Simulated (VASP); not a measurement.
# SnSe2 (R-3m) in VASP: G0W0 quasiparticle levels with PBE

Aim: the G0W0 quasiparticle levels of SnSe2 with PBE.

Program: VASP 6.6.1. These are calculated values, not measurements. Logs are shortened: lines on timing, memory, paths and dates and some standing lists are left out, and cuts for length are marked.

### 1 The cell of the first run

It takes space group R-3m (No. 166, trigonal). The conventional cell has a = 3.825 Å, b = 3.825 Å, c = 19.005 Å, α = 90.00°, β = 90.00°, γ = 120.00°. Sn (site symmetry -3m) has 6 Se at 2.71 Å within 3.6 Å. Se (site symmetry 3m) has 3 Sn at 2.71 Å within 3.6 Å.

### 2 G0W0 quasiparticle levels, PBE

File POSCAR:

```
SnSe2
1.0
    1.9122916093      1.1040620754      6.3350940540
   -1.9122916093      1.1040620754      6.3350940540
    0.0000000000     -2.2081241508      6.3350940540
Sn Se
1 2
Direct
    0.0000000000      0.0000000000      0.0000000000
    0.2505568941      0.2505568941      0.2505568941
    0.7494431059      0.7494431059      0.7494431059
```

File INCAR.step1:

```
PREC     = Accurate       # precision mode
ENCUT    = 500            # plane-wave cutoff, eV
EDIFF    = 1E-8           # SCF threshold, eV
ISMEAR   = 0              # smearing method
SIGMA    = 0.01           # smearing width, eV
LREAL    = F              # projectors in reciprocal space
LASPH    = T              # aspherical terms in the spheres
NELM     = 60             # most SCF steps
ALGO     = Normal         # electronic algorithm
LWAVE    = T              # write WAVECAR
LCHARG   = F              # write CHGCAR
GGA      = PE             # functional
```

File INCAR.step2:

```
PREC     = Accurate       # precision mode
ENCUT    = 500            # plane-wave cutoff, eV
EDIFF    = 1E-8           # SCF threshold, eV
ISMEAR   = 0              # smearing method
SIGMA    = 0.01           # smearing width, eV
LREAL    = F              # projectors in reciprocal space
LASPH    = T              # aspherical terms in the spheres
NELM     = 1              # most SCF steps
ALGO     = Exact          # electronic algorithm
LWAVE    = T              # write WAVECAR
LCHARG   = F              # write CHGCAR
GGA      = PE             # functional
NBANDS   = 143            # bands
LOPTICS  = T              # frequency-dependent dielectric function
ISTART   = 1
```

File INCAR.step3:

```
PREC     = Accurate       # precision mode
ENCUT    = 500            # plane-wave cutoff, eV
EDIFF    = 1E-8           # SCF threshold, eV
ISMEAR   = 0              # smearing method
SIGMA    = 0.01           # smearing width, eV
LREAL    = F              # projectors in reciprocal space
LASPH    = T              # aspherical terms in the spheres
ALGO     = EVGW0          # electronic algorithm
LWAVE    = F              # write WAVECAR
LCHARG   = F              # write CHGCAR
GGA      = PE             # functional
NELMGW   = 1            
NBANDS   = 143            # bands
ENCUTGW  = 80.0           # cutoff of the response function
NOMEGA   = 96             # frequency points
PRECFOCK = Fast         
ISTART   = 1            
NBANDSGW = 21           
OMEGAMAX = 30
```

File KPOINTS:

```
regular mesh
0
Gamma
  4 4 4
```

Potentials or basis: VASP PAW PBE potentials, release 64 (Sn_d_GW, Se_GW).

Run with:

```
$ cat potpaw_PBE.64/Sn_d_GW/POTCAR potpaw_PBE.64/Se_GW/POTCAR > POTCAR
$ cp INCAR.step1 INCAR
$ mpirun -np 1 vasp_std > vasp.out
$ cp INCAR.step2 INCAR
$ mpirun -np 1 vasp_std > vasp.out
$ cp INCAR.step3 INCAR
$ mpirun -np 1 vasp_std > vasp.out
```

OUTCAR:

```text
PREC = Accurate
   ENCUT = 500
   EDIFF = 1E-8
   ISMEAR = 0
   LREAL = F
   LASPH = T
   GGA = PE
   NELMGW = 1
   ENCUTGW = 80.0
   PRECFOCK = Fast
   ISTART = 1

 ion  position               nearest neighbor table
   1  0.000  0.000  0.000-   3 2.71   3 2.71   2 2.71   2 2.71   3 2.71   2 2.71
   2  0.251  0.251  0.251-   1 2.71   1 2.71   1 2.71
   3  0.749  0.749  0.749-   1 2.71   1 2.71   1 2.71

  LATTYP: Found a trigonal (rhomboedric) cell.
 ALAT       =     6.7088917817
 COS(alpha) =     0.8375062499

  Lattice vectors:

 A1 = (   1.9122916093,   1.1040620754,   6.3350940540)
 A2 = (  -1.9122916093,   1.1040620754,   6.3350940540)
 A3 = (   0.0000000000,  -2.2081241508,   6.3350940540)

Analysis of symmetry for initial positions (statically):
=====================================================================
 Subroutine PRICEL returns:
 Original cell was already a primitive cell.

 Routine SETGRP: Setting up the symmetry group for a
 trigonal (rhombohedral) supercell.

 Subroutine GETGRP returns: Found 12 space group operations
 (whereof 12 operations were pure point group operations)
 out of a pool of 12 trial point group operations.

The static configuration has the point symmetry D_3d.

Analysis of symmetry for dynamics (positions and initial velocities):
=====================================================================
 Subroutine PRICEL returns:
 Original cell was already a primitive cell.

 Routine SETGRP: Setting up the symmetry group for a
 trigonal (rhombohedral) supercell.

 Subroutine GETGRP returns: Found 12 space group operations
 (whereof 12 operations were pure point group operations)
 out of a pool of 12 trial point group operations.

The dynamic configuration has the point symmetry D_3d.

 Subroutine INISYM returns: Found 12 space group operations
 (whereof 12 operations are pure point group operations),
 and found     1 'primitive' translations

----------------------------------------------------------------------------------------

                                     Primitive cell

  volume of cell :      80.2513

  direct lattice vectors                    reciprocal lattice vectors
     1.912291609  1.104062075  6.335094054     0.261466399  0.150957696  0.052616951
[... 45 lines left out ...]
  0.000000  0.000000  0.000000      1.000000
  0.250000 -0.000000  0.000000      6.000000
  0.500000 -0.000000  0.000000      3.000000
  0.250000  0.250000  0.000000      6.000000
  0.500000  0.250000  0.000000     12.000000
 -0.250000  0.250000  0.000000      6.000000
  0.500000  0.500000  0.000000      3.000000
  0.250000  0.250000  0.250000      2.000000
  0.500000  0.250000  0.250000      6.000000
 -0.250000  0.250000  0.250000      6.000000
  0.500000  0.500000  0.250000      6.000000
 -0.250000  0.500000  0.250000      6.000000
  0.500000  0.500000  0.500000      1.000000
   k-points           NKPTS =     13   k-points in BZ     NKDIM =     64   number of bands    NBANDS=    143
   number of dos      NEDOS =    301   number of ions     NIONS =      3
   total plane-waves  NPLWV = 125000
   dimension x,y,z NGX =    50 NGY =   50 NGZ =   50
   dimension x,y,z NGXF=   100 NGYF=  100 NGZF=  100
   ions per type =               1   2
   NGX,Y,Z   is equivalent  to a cutoff of  12.39, 12.39, 12.39 a.u.
   NGXF,Y,Z  is equivalent  to a cutoff of  24.78, 24.78, 24.78 a.u.
 SYSTEM =  unknown system
   PREC   = accura    normal or accurate (medium, high low for compatibility)
   ISTART =      1    job   : 0-new  1-cont  2-samecut
   ICHARG =      0    charge: 1-file 2-atom 10-const
   ISPIN  =      1    spin polarized calculation?
   LNONCOLLINEAR =      F non collinear calculations
   LSORBIT =      F    spin-orbit coupling
   LASPH  =      T    aspherical Exc in radial PAW
   ENCUT  =  500.0 eV  36.75 Ry    6.06 a.u.  12.23 12.23 12.23*2*pi/ulx,y,z
   NELM   =     60;   NELMIN=  2; NELMDL=  0     # of ELM steps
   EDIFF  = 0.1E-07   stopping-criterion for ELM
   LREAL  =      F    real-space projection
   EDIFFG = 0.1E-06   stopping-criterion for IOM
   NSW    =      0    number of steps for IOM
   IBRION =     -1    ionic relax: 0-MD 1-quasi-New 2-CG
   NFREE  =      0    steps in history (QN), initial steepest desc. (CG)
   ISIF   =      0    stress and relaxation
   ISYM   =      3    0-nonsym 1-usesym 2-fastsym
   POTIM  = 0.5000    time-step for ionic-motion
   TEBEG  =    0.0;   TEEND  =   0.0 temperature during run
   PSTRESS=    0.0 pullay stress
   NELECT =      26.0000    total number of electrons
   NUPDOWN=      -1.0000    fix difference up-down
   EMIN   =  10.00;   EMAX   =-10.00  energy-range for DOS
   EFERMI =   0.00;   METHOD = LEGACY
   ISMEAR =     0;   SIGMA  =   0.01  broadening in eV -4-tet -1-fermi 0-gaus
   EFERMI_NEDOS =   21; number of points for ismear=-14 and -15
   IALGO  =     38    algorithm
   IMIX   =      4    mixing-type and parameters
     AMIX     =   0.40;   BMIX     =  1.00
     AMIX_MAG =   1.60;   BMIX_MAG =  1.00
  volume/ion in A,a.u.               =      26.75       180.52
  Fermi-wavevector in a.u.,A,eV,Ry     =   1.124386  2.124781 17.201072  1.264243
  Thomas-Fermi vector in A             =   2.261057
   LORBIT       =      0    0 simple, 1 ext, 2 COOP (PROOUT), +10 PAW based schemes
   GGA     = PE    functional components
   LHFCALC =     T    Hartree Fock is set to
   PRECFOCK=fast      Normal, Fast or Accurate (Low or Medium for compatibility)
   ENCUT4O =  -1.0   cutoff for four orbital integrals eV
   NKREDX  =     1    reduce k-point grid by
   NKREDY  =     1    reduce k-point grid by
   NKREDZ  =     1    reduce k-point grid by
   AEXX    =    1.0000 exact exchange contribution
   HFSCREEN=    0.0000 screening length (either q_TF or 0.3 A-1)
   HFSCREENC=   0.0000 screening length for correlation (either q_TF or 0.3 A-1)
   ENCUTFOCK=  -1.0 apply spherical cutoff to Coloumb kernel
   IVDW    =     0    specifies the selected vdW correction
   LEPSILON=     F    determine dielectric tensor
   LRPA    =     F    only Hartree local field effects (RPA)
   LRPAFORCE           =     F    calculate RPA forces
   ENCUTGW             =  80.0    cutoff for response function in eV
   ENCUTGWSOFT         =  64.0    soft cutoff for Coulomb kernel in GW response function in eV
   ENCUTLF             =  -1.0    cutoff for local field effects
   NELMGW              =     1    number of iterations in solving QP/BSE equation
   NELMHF              =     1    number of iterations in the inner HF iteration
   NKREDLFX            =     1    NKREDLFY  =   1   NKREDLFZ  =   1
 non-spin polarized calculation
 Gauss-broadening in eV      SIGMA  =   0.01
  energy-cutoff  :      500.00
  volume of cell :       80.25
 maximum number of plane-waves:      2057
 NGX is ok and might be reduce to    50
  NGX = 28; NGY = 28; NGZ = 28
   NGX = 25   NGY = 25   NGZ = 25
 maximum number of plane-waves:       135
 NGX is ok and might be reduce to    24

 QP shifts <psi_nk| G(iteration)W_0 |psi_nk>: iteration 1
 for sc-GW calculations column KS-energies equals QP-energies in previous step
 and V_xc(KS)=  KS-energies - (<T + V_ion + V_H > + <T+V_H+V_ion>^1  + <V_x>^1)

 k-point   1 :       0.0000    0.0000    0.0000
  band No.  KS-energies  QP-energies   sigma(KS)   V_xc(KS)     V^pw_x(r,r')   Z            occupation Imag(sigma)

      1     -18.2850     -20.5595     -20.7090     -17.4859     -27.1469       0.7057       2.0000       0.3886
      2     -18.2850     -20.5595     -20.7090     -17.4859     -27.1469       0.7057       2.0000       0.3886
      3     -18.2561     -20.4877     -20.6427     -17.4641     -27.0188       0.7021       2.0000       0.3229
      4     -18.2416     -20.4904     -20.6851     -17.4967     -27.0692       0.7053       2.0000       0.3284
      5     -18.2416     -20.4904     -20.6851     -17.4967     -27.0692       0.7053       2.0000       0.3284
      6     -10.7630     -10.8025     -12.1296     -12.0679     -19.6601       0.6407       2.0000       1.4382
[... 313 lines left out ...]
     20      11.8274      12.0636      -9.3083      -9.6120      -4.5651       0.7780       0.0000      -0.2492
     21      11.9105      12.0107      -8.1998      -8.3295      -3.4715       0.7727       0.0000      -0.2324
```

OUTCAR.step2:

```text
PREC = Accurate
   ENCUT = 500
   EDIFF = 1E-8
   ISMEAR = 0
   LREAL = F
[... 911 lines left out ...]
     0.00000    16.28725    16.28725    11.28553    -0.00000    -0.00000    -0.00000
     1.13977    20.08831    20.08831    16.59152    -0.00000    -0.00000    -0.00000
     2.27955    20.24046    20.24046    14.03898     0.00000    -0.00000    -0.00000
     3.41932     6.66351     6.66351    10.11573    -0.00000    -0.00000     0.00000
     4.55909    -5.79522    -5.79522     9.58047     0.00000    -0.00000     0.00000
     5.69886    -5.73570    -5.73570     0.46098     0.00000    -0.00000     0.00000
[... 92 lines left out ...]
   111.69774     0.95120     0.95120     0.95348     0.00000     0.00000     0.00000
   112.83751     0.95241     0.95241     0.95465     0.00000     0.00000     0.00000
```

It took 22 min on 1 thread of Intel Xeon 6975P-C (Granite Rapids), shared host; peak memory 1.5 GiB.

What came out:

| Item | Value |
| --- | --- |
| Quasiparticle gap | 0.93 eV |
| Least direct quasiparticle gap | 1.10 eV |
| Band gap of the starting levels on the mesh | 0.40 eV |
| Least direct gap of the starting levels on the mesh | 0.54 eV |

Caveat: the k points lie up to 0.48 Å⁻¹ apart; screening cutoff and mesh are small and nothing is extrapolated, so the quasiparticle values aren't converged; spin-orbit coupling is left out, which moves the levels of the heavy elements.

A closer look at the VASP input:

There is a warning in the output of the VASP run above:

```
Automatic setting of frequency mesh for GW failed. Frequency mesh
properly not suitable for determining QP energies. Consider
increasing number of kpoints.
```

The frequency grid, with NOMEGA = 96 and OMEGAMAX = 30, is too coarse for a Kohn–Sham gap of 0.40 eV. The warning speaks of k-points, but it appears when OMEGAMAX/NOMEGA is more than about half the Kohn–Sham gap, and a denser frequency grid ends it on the same k mesh.

So the calculation was run again with this line in the INCAR, all else as before:

```
NOMEGA = 192
```

The warning no longer appears. A third run, with NOMEGA = 288, tests whether that is enough.

|  | first run | second run | third run |
| --- | --- | --- | --- |
| quasiparticle gap (eV) | 0.93 | 0.90 | 0.90 |
| least direct quasiparticle gap (eV) | 1.10 | 1.08 | 1.07 |

Here the coarse grid did little harm: the three values of the gap lie within 0.03 eV, and those of the direct gap within 0.03 eV. That could only be known by checking. The k mesh, the bands and the response cutoff are unchanged, so this says nothing about their convergence.

All runs used VASP 6.6.1, the later ones in a build with local bug fixes that don't change this comparison. The second took 20 min on one core of an Intel Xeon 6975P-C, on a shared host.
